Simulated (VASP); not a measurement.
# CoO: which input changes matter, part 2 of 3

Which changes to a sound input spoil a run on CoO, which are harmless, and which give a warning? All runs use PBEsol. The start is a cell from a database of measured crystal structures.

VASP 6.6.1; PBEsol, spin-polarised from a ferromagnetic start (one magnetic atom a cell); plane waves and PAW (Co, O).

Still holding for the runs below: The cell holds one magnetic atom, so no antiferromagnetic order fits into it. Experiment finds antiferromagnetic order in this phase (below 291 K, arxiv:2004.06613), so this ferromagnetic run describes another state. Oxides and halides of Co are often magnetic insulators, and a metal at this level, without U or exact exchange, may be an artefact.

So far. Step 2 (Reference run): The pressure is -11.67 GPa and the largest force 0.000 eV/Å, so the cell is not at a minimum at these settings.

### Step 5. Full relaxation (PBEsol), changed input

The start need not lie at this functional's minimum. ISIF = 3 frees volume, shape and positions, and EDIFFG sets the threshold on forces and stress at which the search stops. Some settings are moved from the usual, to see what they do.

Contents of INCAR:

```
SYSTEM = CoO
PREC = Accurate
ENCUT = 520
EDIFF = 1E-06
NELM = 100
ISMEAR = 0
SIGMA = 0.1
LREAL = .FALSE.
ALGO = Normal
GGA = PS
NBANDS = 16
ISPIN = 2
MAGMOM = 2 0
LASPH = .TRUE.
LMAXMIX = 4
LORBIT = 11
LWAVE = .FALSE.
LCHARG = .FALSE.
KPAR = 2
IBRION = 2
NSW = 60
ISIF = 3
EDIFFG = -0.01
```

Contents of POSCAR:

```
CoO
1.0
    0.0000000000      2.1315000000      2.1315000000
    2.1315000000      0.0000000000      2.1315000000
    2.1315000000      2.1315000000      0.0000000000
Co O
1 1
Direct
    0.0000000000      0.0000000000      0.0000000000
    0.5000000000      0.5000000000      0.5000000000
```

Contents of KPOINTS:

```
Automatic mesh
0
Gamma
11 11 11
0 0 0
```

Potentials, in the order of the species: Co and O (PBE family, release 64).

The run is started by

```bash
mpirun -np 2 vasp_std
```

Log:

```text
[... set-up lines as in an earlier step ...]
 entering main loop
       N       E                     dE             d eps       ncg     rms          rms(c)
DAV:   1     0.717269156476E+02    0.71727E+02   -0.66880E+03  3680   0.107E+03
DAV:   2    -0.123511736823E+02   -0.84078E+02   -0.73012E+02  4008   0.232E+02
DAV:   3    -0.162491245242E+02   -0.38980E+01   -0.38199E+01  4456   0.541E+01
DAV:   4    -0.162895262901E+02   -0.40402E-01   -0.40383E-01  4448   0.530E+00
DAV:   5    -0.162906111470E+02   -0.10849E-02   -0.10848E-02  4640   0.854E-01    0.163E+01
DAV:   6    -0.153712949215E+02    0.91932E+00   -0.18706E+01  4216   0.694E+01    0.202E+01
DAV:   7    -0.140607812112E+02    0.13105E+01   -0.80005E+00  4200   0.541E+01    0.803E+00
DAV:   8    -0.139725407641E+02    0.88240E-01   -0.44281E-01  5056   0.107E+01    0.413E+00
DAV:   9    -0.139706310806E+02    0.19097E-02   -0.30856E-01  5200   0.988E+00    0.299E+00
DAV:  10    -0.139559010000E+02    0.14730E-01   -0.86309E-02  5224   0.599E+00    0.814E-01
DAV:  11    -0.139520699065E+02    0.38311E-02   -0.35020E-02  5080   0.302E+00    0.382E-01
DAV:  12    -0.139519331935E+02    0.13671E-03   -0.31618E-03  5080   0.715E-01    0.115E-01
DAV:  13    -0.139519109587E+02    0.22235E-04   -0.18332E-04  4672   0.127E-01    0.103E-01
DAV:  14    -0.139518793899E+02    0.31569E-04   -0.71328E-05  5384   0.130E-01    0.213E-02
DAV:  15    -0.139518802026E+02   -0.81273E-06   -0.73636E-06  4456   0.263E-02
   1 F= -.13951880E+02 E0= -.13942039E+02  d E =-.139519E+02  mag=     2.9439
 curvature:   0.00 expect dE= 0.000E+00 dE for cont linesearch  0.000E+00
 trial: gam= 0.00000 g(F)=  0.732E-60 g(S)=  0.144E+00 ort = 0.000E+00 (trialstep = 0.100E+01)
 search vector abs. value=  0.144E+00
 bond charge predicted
       N       E                     dE             d eps       ncg     rms          rms(c)
DAV:   1    -0.151279320400E+02   -0.11761E+01   -0.15511E+01  4096   0.584E+01    0.849E+00
DAV:   2    -0.140890542059E+02    0.10389E+01   -0.17472E+00  4432   0.233E+01    0.414E+00
DAV:   3    -0.140312391686E+02    0.57815E-01   -0.34929E-01  4744   0.106E+01    0.358E+00
DAV:   4    -0.140005322867E+02    0.30707E-01   -0.64471E-02  5304   0.505E+00    0.809E-01
DAV:   5    -0.139898102640E+02    0.10722E-01   -0.15675E-02  5392   0.141E+00    0.431E-01
DAV:   6    -0.139898284303E+02   -0.18166E-04   -0.12089E-03  4704   0.478E-01    0.194E-01
DAV:   7    -0.139898174037E+02    0.11027E-04   -0.23727E-04  4392   0.137E-01    0.110E-01
DAV:   8    -0.139898417240E+02   -0.24320E-04   -0.21755E-05  5240   0.730E-02    0.681E-02
DAV:   9    -0.139898287097E+02    0.13014E-04   -0.22117E-05  5312   0.752E-02    0.450E-03
DAV:  10    -0.139898285016E+02    0.20814E-06   -0.13653E-06  3280   0.117E-02
   2 F= -.13989829E+02 E0= -.13978545E+02  d E =-.379483E-01  mag=     2.4249
[...]
3 F= -.13999571E+02 E0= -.13989832E+02  d E =-.476913E-01  mag=     2.7698
 curvature:  -0.34 expect dE=-0.775E-04 dE for cont linesearch -0.775E-04
 ZBRENT: interpolating
 opt :   0.6555  next Energy=   -13.999645 (dE=-0.478E-01)
 bond charge predicted
       N       E                     dE             d eps       ncg     rms          rms(c)
DAV:   1    -0.140003801072E+02   -0.80828E-03   -0.10696E-02  4056   0.156E+00    0.216E-01
DAV:   2    -0.139996860298E+02    0.69408E-03   -0.12235E-03  4536   0.610E-01    0.110E-01
DAV:   3    -0.139996451365E+02    0.40893E-04   -0.18376E-04  4712   0.226E-01    0.937E-02
DAV:   4    -0.139996305525E+02    0.14584E-04   -0.34621E-05  5432   0.123E-01    0.233E-02
DAV:   5    -0.139996229805E+02    0.75720E-05   -0.11205E-05  5328   0.364E-02    0.109E-02
DAV:   6    -0.139996227660E+02    0.21455E-06   -0.75985E-07  2128   0.144E-02
   4 F= -.13999623E+02 E0= -.13990005E+02  d E =-.477426E-01  mag=     2.7800
 curvature:  -0.33 expect dE=-0.317E-06 dE for cont linesearch -0.317E-06
 trial: gam=-0.00258 g(F)=  0.216E-59 g(S)=  0.968E-06 ort = 0.374E-03 (trialstep = 0.931E+00)
 search vector abs. value=  0.106E-09
 reached required accuracy - stopping structural energy minimisation
```

Run time: 51 s. Hardware: 2 MPI ranks of AMD EPYC 7R43, shared host; peak memory 0.27 GiB; 1.7 min of CPU time.

OUTCAR, selected parts (step 5):

```text
The static configuration has the point symmetry O_h .

 Found     56 irreducible k-points:

   NELECT =      15.0000    total number of electrons

 E-fermi :   8.7744

 spin component 1
 k-point     1 :       0.0000    0.0000    0.0000
  band No.  band energies     occupation
    ...
      5       5.4960      1.00000
      6       5.4960      1.00000
      7       5.5855      1.00000
      8       5.5855      1.00000
      9       5.5855      1.00000
     10       9.9778      0.00000
     11      25.5370      0.00000
     12      27.2148      0.00000
     13      27.2148      0.00000
     14      27.2148      0.00000
    ...

 k-point     2 :       0.0909    0.0000    0.0000
  band No.  band energies     occupation
    ...
      5       5.6387      1.00000
      6       5.6387      1.00000
      7       5.9142      1.00000
      8       6.3405      1.00000
      9       6.3405      1.00000
     10      10.5516      0.00000
     11      24.0493      0.00000
     12      26.9550      0.00000
     13      26.9550      0.00000
     14      27.9646      0.00000
    ...

 k-point     3 :       0.1818    0.0000    0.0000
  band No.  band energies     occupation
    ...
      5       5.8140      1.00000
      6       5.8141      1.00000
      7       6.1721      1.00000
      8       7.2542      1.00000
      9       7.2542      1.00000
     10      11.7537      0.00000
     11      21.9137      0.00000
     12      25.8907      0.00000
     13      25.8907      0.00000
     14      28.5145      0.00000
    ...

 k-point     4 :       0.2727    0.0000    0.0000
  band No.  band energies     occupation
    ...
      5       6.0520      1.00000
      6       6.0520      1.00000
      7       6.4489      1.00000
      8       8.0580      1.00000
      9       8.0580      1.00000
     10      12.9201      0.00000
     11      20.0930      0.00000
     12      24.4242      0.00000
     13      24.4242      0.00000
     14      28.9268      0.00000
    ...

  Total       -0.0036579     -0.0036579     -0.0036579     -0.0000000     -0.0000000      0.0000000
  in kB       -0.3238033     -0.3238033     -0.3238033     -0.0000000     -0.0000000      0.0000000
  external PRESSURE =      -0.3238033 kB  Pullay stress =       0.0000000 kB

  energy-cutoff  :      520.00
  volume of cell :       18.10
      direct lattice vectors                 reciprocal lattice vectors
     0.000000000  2.083907243  2.083907243    -0.239933904  0.239933904  0.239933904
     2.083907243  0.000000000  2.083907243     0.239933904 -0.239933904  0.239933904
     2.083907243  2.083907243  0.000000000     0.239933904  0.239933904 -0.239933904

 POSITION                                       TOTAL-FORCE (eV/Angst)
 -----------------------------------------------------------------------------------
      0.00000      0.00000      0.00000        -0.000000      0.000000      0.000000
      2.08391      2.08391      2.08391         0.000000      0.000000     -0.000000
 -----------------------------------------------------------------------------------
    total drift:                                0.000000     -0.000000     -0.000000

  FREE ENERGIE OF THE ION-ELECTRON SYSTEM (eV)
  ---------------------------------------------------
  free  energy   TOTEN  =       -13.9996227660 eV

  energy  without entropy=      -13.9803869975  energy(sigma->0) =      -13.99000488

 reached required accuracy - stopping structural energy minimisation

 total charge
# of ion       s       p       d       tot
------------------------------------------
    1        0.316   0.407   7.204   7.926
    2        1.550   3.428   0.000   4.978
--------------------------------------------------
tot          1.866   3.835   7.204  12.904

 magnetization (x)
# of ion       s       p       d       tot
------------------------------------------
    1        0.021   0.019   2.408   2.448
    2        0.031   0.253   0.000   0.284
--------------------------------------------------
tot          0.052   0.272   2.408   2.732

[... 7 parts as in an earlier step ...]

[... 9 further parts left out ...]
```

CONTCAR:

```
CoO
   1.00000000000000
     0.0000000000000000    2.0839072431044627    2.0839072431044627
     2.0839072431044623    0.0000000000000000    2.0839072431044627
     2.0839072431044623    2.0839072431044627    0.0000000000000000
  Co              O
     1     1
Direct
     0.0000000000000000    0.0000000000000000    0.0000000000000000
     0.5000000000000000    0.5000000000000000    0.5000000000000000
```

The run keeps the 48 symmetry operations of its start, so it cannot find a distortion of lower symmetry.

Step by step:

| step | energy less that of the first step (eV) | largest force (eV/Å) | pressure (GPa) | volume (Å³) |
| --- | --- | --- | --- | --- |
| 1 | 0.0000 | 0.0000 | -11.68 | 19.37 |
| 2 | -0.0379 | 0.0000 | 4.25 | 17.46 |
| 3 | -0.0477 | 0.0000 | 0.49 | 18.05 |
| 4 | -0.0477 | 0.0000 | -0.03 | 18.10 |

| conventional cell, symmetrised | before | after | change |
| --- | --- | --- | --- |
| a (Å) | 4.263 | 4.168 | -2.2 % |
| b (Å) | 4.263 | 4.168 | -2.2 % |
| c (Å) | 4.263 | 4.168 | -2.2 % |
| volume (Å³/atom) | 9.68 | 9.05 | -6.6 % |

The relaxed structure:

```xyz
2
Lattice="0.0000 2.0839 2.0839 2.0839 0.0000 2.0839 2.0839 2.0839 0.0000" Properties=species:S:1:pos:R:3 pbc="T T T"
Co    0.0000    0.0000    0.0000
O     2.0839    2.0839    2.0839
```

Numbers from this step:

```
free energy (TOTEN)                               : -14.00 eV
energy at zero smearing                           : -13.99 eV
Fermi energy                                      : 8.774 eV
pressure                                          : -0.03238 GPa
moment of the cell, from the last line of the log : 2.78 μB
SCF cycles over all ionic steps                   : 40
```

Spin moment in the PAW sphere by atom:

| atom | spin moment in the PAW sphere (μB) |
| --- | --- |
| Co1 | 2.45 |
| O2 | 0.28 |

It ends with forces that vanish by symmetry and a pressure of -0.03 GPa.

### Step 6. Full relaxation (PBEsol), changed input, try 2

This run is made with a changed input; what comes of it follows.

INCAR: that of step 5 with these lines changed.

```diff
@@ -4,8 +4,8 @@
 EDIFF = 1E-06
-NELM = 100
-ISMEAR = 0
-SIGMA = 0.1
+NELM = 78
+ISMEAR = -1
+SIGMA = 0.05
 LREAL = .FALSE.
 ALGO = Normal
-GGA = PS
+GGA = XX
 NBANDS = 16
@@ -20,3 +20,3 @@
 IBRION = 2
-NSW = 60
+NSW = 30
 ISIF = 3
```

POSCAR is that of step 5.

KPOINTS is that of step 5.

The run is started by

```bash
mpirun -np 2 vasp_std
```

Log:

```text
1
1

[... 2 parts as in an earlier step ...]
```

Run time: 2.6 s. Hardware: 2 MPI ranks.

The input was rejected at the start.

VASP's message: “Error: One of the selected functionals does not exist.”. No number of this run is used.

The fault in the input: unknown functional word (GGA = "XX"). Use a GGA word that VASP lists.

(Part 2 of 3 ends here.)

[Lines on the potential files, build, host, timing and source positions are cut from VASP's logs without a mark.]

[Logs are printed without paths, hosts, clocks, repeated set-up lines and the standing remarks that a program may print on its own settings, such as how far it seeks lower states.]

[Hosts, paths, dates, database ids (printed as entryN), source tags and the programs' standing remarks are cut or masked in the printed files.]
